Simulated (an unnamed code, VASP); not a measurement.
# SnTeS in two plane-wave programs, part 2 of 2

One calculation is typed for both programs; each brings its own data sets. How far apart do they land? The cell is taken from a series of runs on this material, whose earlier steps may have relaxed, scaled, displaced or heated it; both programs get it as it stands.

VASP 6.6.1 and the unnamed code.

So far: The structure; VASP: zone-centre phonons, PBE, pair 1.

### 3. The unnamed code: zone-centre phonons, PBE, pair 1

Level of this step: the unnamed code beside VASP: Kohn-Sham DFT, plane waves, PBE (unnamed code).

The unnamed code runs on its PAW soft_1 files.

The same cell, functional, mesh and smearing now go to the unnamed code, which takes its cutoff from its data sets.

Input file input.yaml:

```yaml
crystal:
  lattice:
    - [3.8950912418, 0.0, 0.0]
    - [-1.9475456209, 3.4069804451, 0.0]
    - [0.0, 0.0, 30.0]
  atoms:
    - { symbol: Sn, position: [-0.0007768441, -0.0015536882, 0.3373931302] }
    - { symbol: S, position: [0.3330203632, 0.6660407265, 0.3846115109] }
    - { symbol: Te, position: [0.6677564809, 0.3355129617, 0.2746620255] }
  periodic: [true, true, false]
kpoints:
  mp_grid: { grid: [12, 12, 1] }
hamiltonian:
  xc: pbe
  pseudopotentials: { kind: paw, paw: { folder: soft_1 } }
scf:
  occupations: { method: methfessel_paxton, width: 0.2 }
output:
  eigenvalues: true
phonons:
  method: dfpt
```

The run is started by

```sh
$ dft run input.yaml --threads 8 --pin off --max-ram 16384MiB --backend cpu --events-out ev --progress --plain --runs-dir out
```

Numbers of over 12 decimals in the logs are rounded to 6 here.

Output:

```text
zone centre: on kpoints.mp_grid the ground state, and the responses unless they are solved on pairs of k-points, stand on 43 of the mesh's 144 k-points, reduced under 2 symmetry operations, with k and −k counted as one. Each operation leaves every solved displacement unchanged or reverses it
Engine: dft, aarch64-unknown-linux-gnu
Pseudopotentials: kind: paw
Pseudopotential: Sn, paw, valence charge 14, recommended cutoff 420 eV (normal), soft_1/Sn.paw
Pseudopotential: S, paw, valence charge 6, recommended cutoff 420 eV (normal), soft_1/S.paw
Pseudopotential: Te, paw, valence charge 16, recommended cutoff 420 eV (normal), soft_1/Te.paw
Functional definition: PBE
  parameter kappa = 0.804
  parameter beta = 0.066725
  exchange = pbe_x(kappa = kappa, mu = beta*pi^2/3)
  correlation = pbe_c(beta = beta)
Crystal: 3 atoms, lattice volume = 398.115 Å³
Basis set: ecut = 420 eV, 7877 PW (Γ), exchange–correlation on 54×54×432 points (8 copies of the dense FFT grid, shifted against one another)
Bands: 22, of which v1, the nominal top of the filled ones, is band 18 counted from 1 (17 counted from 0)
Symmetry: 2 space group operations
k-points: 43 of 144 (time reversal used)
Non-local potential: Sn, projectors of the file, l = 0: 2, l = 1: 2, l = 2: 2, l = 3: 1
Non-local potential: S, projectors of the file, l = 0: 2, l = 1: 2, l = 2: 1
Non-local potential: Te, projectors of the file, l = 0: 2, l = 1: 2, l = 2: 2, l = 3: 1
PAW form: soft (Blöchl's): semilocal exchange-correlation on the pseudo side does not see the compensation charge
PAW one-centre angular grid: Sn, 590 points (default); XC on 64 Gauss nodes
PAW one-centre angular grid: S, 110 points (default); XC on 64 Gauss nodes
PAW one-centre angular grid: Te, 590 points (default); XC on 64 Gauss nodes
Initial density: superposition of atomic densities (neutral atoms: chi_scale 0, normalization atom)
Initial wavefunctions: pseudopotential atomic-orbital guess
Functional: x = pbe(κ = 0.804, μ = 0.219515), c = pbe(β = 0.066725)
SCF iter   1: F=—  HF=-13907.182094 eV  |F-HF|=—  |Δ(HF+E_count)|=         —  Δρ=1.37e-2  dr2=1.65e0  ethr=3.10e-3  ⟨swp⟩=14.2  Hψ=7752  notcnv=0
preconditioner: auto → LDOS  [metal: Δε(μ)=0.121 eV  Ē_g=8.797 eV  σ=0.200 eV  W_gap=0.48  n_scr=16 (ndim 8)  ℏωp=7.4 eV  f_vac=0.753  D(μ)=1.26/eV (n_scr^D=6)  β→1.0]
SCF iter   2: F=—  HF=-13906.953265 eV  |F-HF|=—  |Δ(HF+E_count)|=   2.29e-1  S|Δr|=    0.00e0  Δρ=8.23e-3  dr2=8.37e-1  ethr=3.10e-3  ⟨swp⟩=5.0  Hψ=2572  notcnv=0
SCF iter   3: F=—  HF=-13906.841168 eV  |F-HF|=—  |Δ(HF+E_count)|=   1.12e-1  S|Δr|=    0.00e0  Δρ=1.36e-3  dr2=2.54e-2  ethr=2.32e-3  ⟨swp⟩=2.8  Hψ=1581  notcnv=0
SCF iter   4: F=—  HF=-13906.840834 eV  |F-HF|=—  |Δ(HF+E_count)|=   3.34e-4  S|Δr|=    0.00e0  Δρ=4.99e-4  dr2=2.51e-3  ethr=7.06e-5  ⟨swp⟩=2.9  Hψ=1796  notcnv=0
SCF iter   5: F=—  HF=-13906.840435 eV  |F-HF|=—  |Δ(HF+E_count)|=   3.99e-4  S|Δr|=    0.00e0  Δρ=1.17e-4  dr2=6.04e-5  ethr=6.97e-6  ⟨swp⟩=2.8  Hψ=1756  notcnv=0
SCF iter   6: F=—  HF=-13906.840467 eV  |F-HF|=—  |Δ(HF+E_count)|=   3.12e-5  S|Δr|=    0.00e0  Δρ=3.65e-5  dr2=1.41e-5  ethr=1.68e-7  ⟨swp⟩=3.6  Hψ=2188  notcnv=0
SCF iter   7: F=—  HF=-13906.840476 eV  |F-HF|=—  |Δ(HF+E_count)|=   9.66e-6  S|Δr|=    0.00e0  Δρ=8.56e-6  dr2=4.94e-7  ethr=3.93e-8  ⟨swp⟩=3.0  Hψ=1612  notcnv=0
SCF iter   8: F=—  HF=-13906.840524 eV  |F-HF|=—  |Δ(HF+E_count)|=   4.82e-5  S|Δr|=    0.00e0  Δρ=3.13e-6  dr2=4.89e-8  ethr=1.37e-9  ⟨swp⟩=3.4  Hψ=2076  notcnv=0
SCF iter   9: F=—  HF=-13906.840525 eV  |F-HF|=—  |Δ(HF+E_count)|=   1.23e-7  S|Δr|=    0.00e0  Δρ=8.14e-7  dr2=3.50e-9  ethr=1.36e-10  ⟨swp⟩=3.2  Hψ=1864  notcnv=0
SCF iter  10: F=—  HF=-13906.840525 eV  |F-HF|=—  |Δ(HF+E_count)|=   8.53e-9  S|Δr|=    0.00e0  Δρ=2.34e-7  dr2=1.37e-10  ethr=9.74e-12  ⟨swp⟩=3.6  Hψ=2192  notcnv=0
SCF iter  11: F=-13906.840525 eV  HF=-13906.840525 eV  |F-HF|=3.97e-10  |Δ(HF+E_count)|=   5.48e-9  S|Δr|=    0.00e0  Δρ=4.64e-8  dr2=6.06e-12  ethr=1.00e-12  ⟨swp⟩=13.3  Hψ=8466  notcnv=0
SCF 1 converged in 11 iterations: F = -13906.840525 eV  dr2 = 6.06e-12
  greatest PAW one-centre occupation: 0.998 electrons in one spin orbital (limit 2), on the Te atom at site 2 (counted from 0), in its partial waves of l = 2
DFPT response loops at Γ: preconditioner auto → none (partly filled bands, converged f_vac=0.758); β = 0.50; Broyden in place of MSR1
SCF converged after 11 iterations
Stability not checked: this state was not tested for a lower state beside it, because cold or Methfessel-Paxton smearing, or corrected tetrahedra, fill the levels in a way that the test cannot read (fill_not_monotonic; see scf.lower_state_search)
Free energy (F): -13906.840525 eV
Harris-Foulkes:  -13906.840525 eV  (|F-HF|=3.97e-10)
Internal energy: -13906.839708 eV  (E = F + TS)
E sigma→0 (E₀):  -13906.840320 eV
Entropy (-TS):   -0.000816 eV (-0.272 meV/atom)
Fermi energy:    -5.257968 eV
--- Per-component energies (eV) ---
  E_band       = -855.742383
  E_kinetic    = 443.407059
  E_local      = -55423.514321  (includes V_loc(G=0)·N_el)
  E_nonlocal   = 245.273445
  E_hartree    = 27436.228678
  E_xc         = -335.110914
  E_vxc        = -262.114505  (∫ρ·V_xc dr)
  E_paw        = -9650.640598  (= ΣΔE_a)
  E_vpaw       = -731.251853  (= ΣTr[D̂ρ^β])
  E_aug_tail   = 0.000387  (compensation charges beyond the density's cutoff)
  E_ewald      = 23377.516555
  E_smearing   = -0.000816  (= −TS)
  E_closure    = 0.000000  (closes the sum)
  Σ components = -13906.840525   (vs F -13906.840525, Δ=0.00e0)
--- Band table (eV; the first three rows and the last of 43) ---
  k-point 0: bands = [... 14 lower, -7.1032, -7.0828, -5.1199, -5.0309, -4.8222, -2.3735, -1.6645, -1.6002]
  k-point 1: bands = [... 14 lower, -7.1980, -7.0645, -5.7142, -5.1077, -4.4706, -2.0914 (-2.0914°), -1.6824, -1.4503]
  k-point 2: bands = [... 14 lower, -7.4378, -7.0446, -6.6453, -5.2962, -4.1482, -2.2559, -1.1040, -1.0589]
  k-point 42: bands = [... 14 lower, -9.1365, -8.2299, -7.1283, -6.4273, -4.4276, -1.5242, -0.8427, -0.4387]
  ° read free of the cell's end (the report's vacuum.weakly_bound_levels)
--- Phonons (Γ-DFPT): 9 representative perturbations + reference, on 43 of 144 k-points (Σ response iterations 38) ---
  k mesh reduced under 2 symmetry operations, with k and −k counted as one. Each operation leaves every solved displacement unchanged or reverses it
  ASR residual: 4.901e-5 → 0.000e0 eV/Å²; symmetrization residual: 1.330e-5 eV/Å²
  ASR residual per site (eV/Å²): 3.47e-5 4.90e-5 3.47e-5
  Γ frequencies (cm⁻¹): 0.00 0.00 0.00 82.55 85.82 135.99 152.26 157.79 281.74
  non-analytic LO–TO correction: not included (Born effective charges unavailable; polar crystals: no LO–TO splitting at Γ)
```

Elapsed: 2.1 min, on 8 threads of Arm Neoverse N1, shared host; peak memory 1.9 GiB.

The column dr2 measures how far the density is from self-consistency, as an energy; F and HF (Harris–Foulkes) agree once it is small.

### 4. Comparison

Known differences besides the potentials themselves: the unnamed code cuts the interaction across the vacuum, VASP repeats the sheet with a dipole correction (LDIPOL); the data sets hold 36 valence electrons in the unnamed code (on its PAW soft_1 files) and 26 in VASP; the cutoff is 420 eV in the unnamed code and 500 eV in VASP. Total energies have different zeros and are not compared.

Compared:

```tsv
quantity	unnamed code	VASP	difference
frequency 1 of the sorted lists (cm⁻¹)	0.0	-49.2	+49.2
```

That frequency is where the two lists differ most. Here are all the zone-centre modes by rising frequency (cm⁻¹; imaginary ones negative). Three are rigid translations and should lie at zero:

```tsv
program	modes
unnamed code	0.0, 0.0, 0.0, 82.5, 85.8, 136.0, 152.3, 157.8, 281.7
VASP	-49.2, -0.3, 0.0, 82.7, 86.1, 126.1, 150.8, 156.1, 292.4
```

Not compared: the zone-centre modes one by one (VASP has an acoustic mode far from zero). Where the cell holds vacuum, a pressure given here is an average over it and none of the material.

### 5. The unnamed code: zone-centre phonons, PBE, pair 2

Second derivatives magnify differences that forces hide, and they need a tight electronic threshold.

The cell is taken from a series of runs on this material, whose earlier steps may have relaxed, scaled, displaced or heated it; both programs get it as it stands.

input.yaml, the sections that differ from step 3:

```yaml
crystal:
  lattice:
    - [3.9340421542, 0.0, 0.0]
    - [-1.9670210771, 3.4069804451, 0.0]
    - [0.0, 0.0, 30.0]
  atoms:
    - { symbol: Sn, position: [0.0, 0.0, 0.3372981138] }
    - { symbol: S, position: [0.3333333333, 0.6666666667, 0.3843670641] }
    - { symbol: Te, position: [0.6666666667, 0.3333333333, 0.2750014887] }
  periodic: [true, true, false]
# kpoints, hamiltonian, scf, output, phonons: as in step 3
```

Output:

```text
[...]
Crystal: 3 atoms, lattice volume = 402.096 Å³
Basis set: ecut = 420 eV, 7937 PW (Γ), exchange–correlation on 54×54×432 points (8 copies of the dense FFT grid, shifted against one another)
Bands: 22, of which v1, the nominal top of the filled ones, is band 18 counted from 1 (17 counted from 0)
Symmetry: 6 space group operations
k-points: 43 of 144 (irreducible under 2 space group operations, time reversal used)
[...]
k-point 2: bands = [... 14 lower, -7.4876, -7.0041, -6.6675, -5.4033, -4.2101, -2.3210, -1.1938, -1.0811]
  k-point 42: bands = [... 14 lower, -9.1144, -8.2435, -7.1096, -6.4143, -4.4213, -1.5140, -0.8253, -0.4319]
  ° read free of the cell's end (the report's vacuum.weakly_bound_levels)
[...]
ASR residual: 2.689e-5 → 0.000e0 eV/Å²; symmetrization residual: 1.798e-5 eV/Å²
  ASR residual per site (eV/Å²): 2.69e-5 1.78e-5 6.50e-6
  Γ frequencies (cm⁻¹): 0.00 0.00 0.00 84.42 84.42 136.06 151.06 151.06 278.87
[...]
[key lines of the parts left out:]
SCF converged after 12 iterations
Free energy (F): -13906.837248 eV
Fermi energy:    -5.301182 eV
```

Wall time 93 s (8 threads of Arm Neoverse N1, shared host); peak memory 1.9 GiB.

### 6. VASP: zone-centre phonons, PBE, pair 2

The same cell, functional, mesh and smearing now go to VASP, with its own data sets.

Input file INCAR:

```
SYSTEM = SnTeS
PREC = Accurate
ENCUT = 500
EDIFF = 1E-08
NELM = 120
ISMEAR = 1
SIGMA = 0.2
LREAL = .FALSE.
ALGO = Normal
GGA = PE
NBANDS = 19
LORBIT = 11
LWAVE = .FALSE.
LCHARG = .FALSE.
ISIF = 2
LDIPOL = .TRUE.
IDIPOL = 3
DIPOL = 0.5 0.5 0.332
LVHAR = .TRUE.
IBRION = 8
LASPH = .TRUE.
GGA_COMPAT = .FALSE.
NELMDL = -8
KPAR = 2
```

Input file POSCAR:

```
SnTeS
1.0
    3.9340421542      0.0000000000      0.0000000000
   -1.9670210771      3.4069804451      0.0000000000
    0.0000000000      0.0000000000     30.0000000000
Sn S Te
1 1 1
Direct
    0.0000000000      0.0000000000      0.3372981138
    0.3333333333      0.6666666667      0.3843670641
    0.6666666667      0.3333333333      0.2750014887
```

Input file KPOINTS:

```
Automatic mesh
0
Gamma
12 12 1
0 0 0
```

PAW data sets: Sn_d, S and Te (PBE family, release 64).

The run is started by

```sh
$ mpirun -np 2 vasp_std
```

Output:

```text
[... set-up lines as in an earlier step ...]
 entering main loop
       N       E                     dE             d eps       ncg     rms          rms(c)
DAV:   1     0.169120678431E+03    0.16912E+03   -0.10091E+04   866   0.979E+02
DAV:   2     0.835179021641E+01   -0.16077E+03   -0.15699E+03   957   0.212E+02
DAV:   3    -0.112462446083E+02   -0.19598E+02   -0.19531E+02   936   0.837E+01
DAV:   4    -0.118589543760E+02   -0.61271E+00   -0.61148E+00  1031   0.176E+01
[...]
DAV:  33    -0.115283531632E+02   -0.18500E-07    0.26338E-10   728   0.486E-05    0.410E-05
DAV:  34    -0.115283531771E+02   -0.13953E-07    0.33144E-10   704   0.390E-05    0.323E-05
DAV:  35    -0.115283531816E+02   -0.45056E-08    0.42524E-10   689   0.189E-05
   1 F= -.11528353E+02 E0= -.11528084E+02  d E =-.808275E-03
 Linear response reoptimize wavefunctions to high precision
DAV:   1    -0.115283531848E+02   -0.32151E-08    0.42558E-10   761   0.158E-05
DAV:   2    -0.115283531848E+02   -0.90949E-11    0.42981E-10   559   0.607E-06
 Linear response DOF=           6
 Linear response progress:
[...]
RMM:   9    -0.431486521758E-01   -0.60476E-07    0.12046E-07  6225   0.115E-04    0.217E-05
RMM:  10    -0.431486178867E-01    0.34289E-07    0.40229E-08  5935   0.383E-05    0.806E-06
RMM:  11    -0.431486234810E-01   -0.55943E-08    0.40175E-09  5992   0.181E-05    0.270E-06
 first order change of Fermi-energy  -0.34882E-04
 force on displaced ion       3 direction 1 :  -1.821  -0.000   0.000
 Linear response progress:
  Degree of freedom:   6/  6
       N       E                     dE             d eps       ncg     rms          rms(c)
RMM:   1    -0.802451327871E-01   -0.80245E-01    0.45432E-02  1567   0.144E+00
RMM:   2    -0.719452041243E-01    0.82999E-02   -0.80897E-03  1468   0.438E-01    0.203E-01
RMM:   3    -0.719005500960E-01    0.44654E-04   -0.55747E-03  1426   0.300E-01    0.182E-01
RMM:   4    -0.698377437505E-01    0.20628E-02   -0.75517E-04  1289   0.130E-01    0.612E-02
[...]
RMM:  23    -0.701280356784E-01   -0.53646E-07    0.62718E-09  1414   0.533E-06    0.441E-07
RMM:  24    -0.701280667789E-01   -0.31100E-07    0.33198E-09  1276   0.456E-06    0.434E-07
RMM:  25    -0.701280749040E-01   -0.81251E-08    0.36307E-09  1042   0.385E-06    0.140E-07
 first order change of Fermi-energy  -0.12997E+01
 force on displaced ion       3 direction 3 :   0.000   0.000  -5.746
 Linear response finished
```

From OUTCAR (step 6):

```text
  Total       -0.4981204     -0.4981204      0.0014644     -0.0000000     -0.0000000      0.0000000
  in kB       -1.9847922     -1.9847922      0.0058349     -0.0000000     -0.0000000      0.0000000
  external PRESSURE =      -1.3212498 kB  Pullay stress =       0.0000000 kB

 POSITION                                       TOTAL-FORCE (eV/Angst)
 -----------------------------------------------------------------------------------
      0.00000      0.00000     10.11894         0.000000      0.000000      0.004211
     -0.00000      2.27132     11.53101         0.000000     -0.000000      0.003765
      1.96702      1.13566      8.25004        -0.000000     -0.000000     -0.007976
 -----------------------------------------------------------------------------------
    total drift:                               -0.000000     -0.000000     -0.001263

[... 2 further parts left out ...]
```

### 7. Differences

What differs besides the data sets and the points named for the pairs above, as far as they apply: the data sets hold 36 valence electrons in the unnamed code (on its PAW soft_1 files) and 26 in VASP. Total energies have different zeros and are not compared.

Both answers:

```tsv
quantity	unnamed code	VASP	difference
frequency 1 of the sorted lists (cm⁻¹)	0.0	-48.8	+48.8
```

That frequency is where the two lists differ most. Here are all the zone-centre modes by rising frequency (cm⁻¹; imaginary ones negative). Three are rigid translations and should lie at zero:

```tsv
program	modes
unnamed code	0.0, 0.0, 0.0, 84.4, 84.4, 136.1, 151.1, 151.1, 278.9
VASP	-48.8, -0.8, -0.8, 85.0, 85.0, 126.2, 149.6, 149.6, 289.6
```

Not compared: the zone-centre modes one by one (VASP has an acoustic mode far from zero). Where the cell holds vacuum, a pressure given here is an average over it and none of the material.

### 8. Outcome

```json
{
 "difference in frequency 1 of the sorted lists (zone-centre phonons, PBE, pair 1)": "49 cm⁻¹",
 "difference in frequency 1 of the sorted lists (zone-centre phonons, PBE, pair 2)": "49 cm⁻¹"
}
```

What this shows: The difference in frequency 1 of the sorted lists is 49 cm⁻¹ (zone-centre phonons, PBE, pair 1). The data sets hold unlike numbers of valence electrons (36 in the unnamed code and 26 in VASP), so part of the differences may come from the potentials. What causes the difference of the zone-centre phonons, PBE, pair 1 pair stays open here. What causes the difference of the zone-centre phonons, PBE, pair 2 pair stays open here. Such differences can come from data sets, numerical settings and the points named under the comparisons, not from the functional's error against experiment.

### Going back: the dipole correction in a response run

The input of VASP's phonon run in step 6 combines linear response (IBRION = 8) with the dipole correction (LDIPOL). VASP doesn't warn of that, but in this version the combination can spoil the modes that move atoms along the normal. The modes show it: a free slab can be moved in any direction at no cost, so three of them must be zero, yet only two lie within 10 cm⁻¹ of zero.

The rerun leaves the dipole correction out. Changes to INCAR:

```diff
-LDIPOL = .TRUE.
-IDIPOL = 3
-DIPOL = 0.5 0.5 0.332
-LVHAR = .TRUE.
-KPAR = 2
+KPAR = 8
```

KPAR shares the k points among the ranks. Before and after:

| run | LDIPOL |
| --- | --- |
| first run | on |
| rerun | off |
| finite displacements | on |

The modes in cm⁻¹, with imaginary ones negative and each column sorted, so that a row need not be the same vibration throughout:

| no. | first run | rerun | finite displacements | unnamed code, unchanged |
| --- | --- | --- | --- | --- |
| 1 | -48.8 | -0.8 | -0.5 | 0.0 |
| 2 | -0.8 | -0.8 | -0.5 | 0.0 |
| 3 | -0.8 | -0.5 | -0.3 | 0.0 |
| 4 | 85.0 | 85.0 | 84.8 | 84.4 |
| 5 | 85.0 | 85.0 | 84.8 | 84.4 |
| 6 | 126.2 | 136.8 | 136.7 | 136.1 |
| 7 | 149.6 | 149.5 | 149.6 | 151.1 |
| 8 | 149.6 | 149.5 | 149.6 | 151.1 |
| 9 | 289.6 | 279.3 | 279.6 | 278.9 |

Finite displacements (IBRION = 6) are an independent check, and do work with the dipole correction. Row by row, the rerun and that check differ by at most 0.3 cm⁻¹. The first run was on 2 MPI ranks of Intel Xeon Platinum 8259CL at 2.50GHz (Skylake/Cascade Lake), shared host. The new runs used another build of VASP 6.6.1, on 8 MPI ranks of AMD EPYC (Zen 4) in a virtual machine, shared host.

Other runs of this study shared this setting, and were rerun too (modes are numbered from the lowest):

| run | quantity | first | rerun |
| --- | --- | --- | --- |
| PBE phonon run, first cell vector 3.895 Å | mode 1 (cm⁻¹) | -49.2 | -0.4 |
|  | mode 6 (cm⁻¹) | 126.1 | 136.5 |

Row by row, the first run and the rerun differ most at no. 1 (-48.8 against -0.8 cm⁻¹), no. 6 (126.2 against 136.8 cm⁻¹) and no. 9 (289.6 against 279.3 cm⁻¹). Row by row, the rerun and the unnamed code differ by at most 1.6 cm⁻¹. The new values replace the first ones. The other numbers above are still those of the first settings.

[Lines on the potential files, build, host, timing and source positions are cut from VASP's logs without a mark.]

[Logs are printed without paths, hosts, clocks, repeated set-up lines and the standing remarks that a program may print on its own settings, such as how far it seeks lower states.]

[Hosts, paths, dates, database ids (printed as entryN), source tags and the programs' standing remarks are cut or masked in the printed files.]

[VASP runs that did not converge can be left out without a line of their own.]
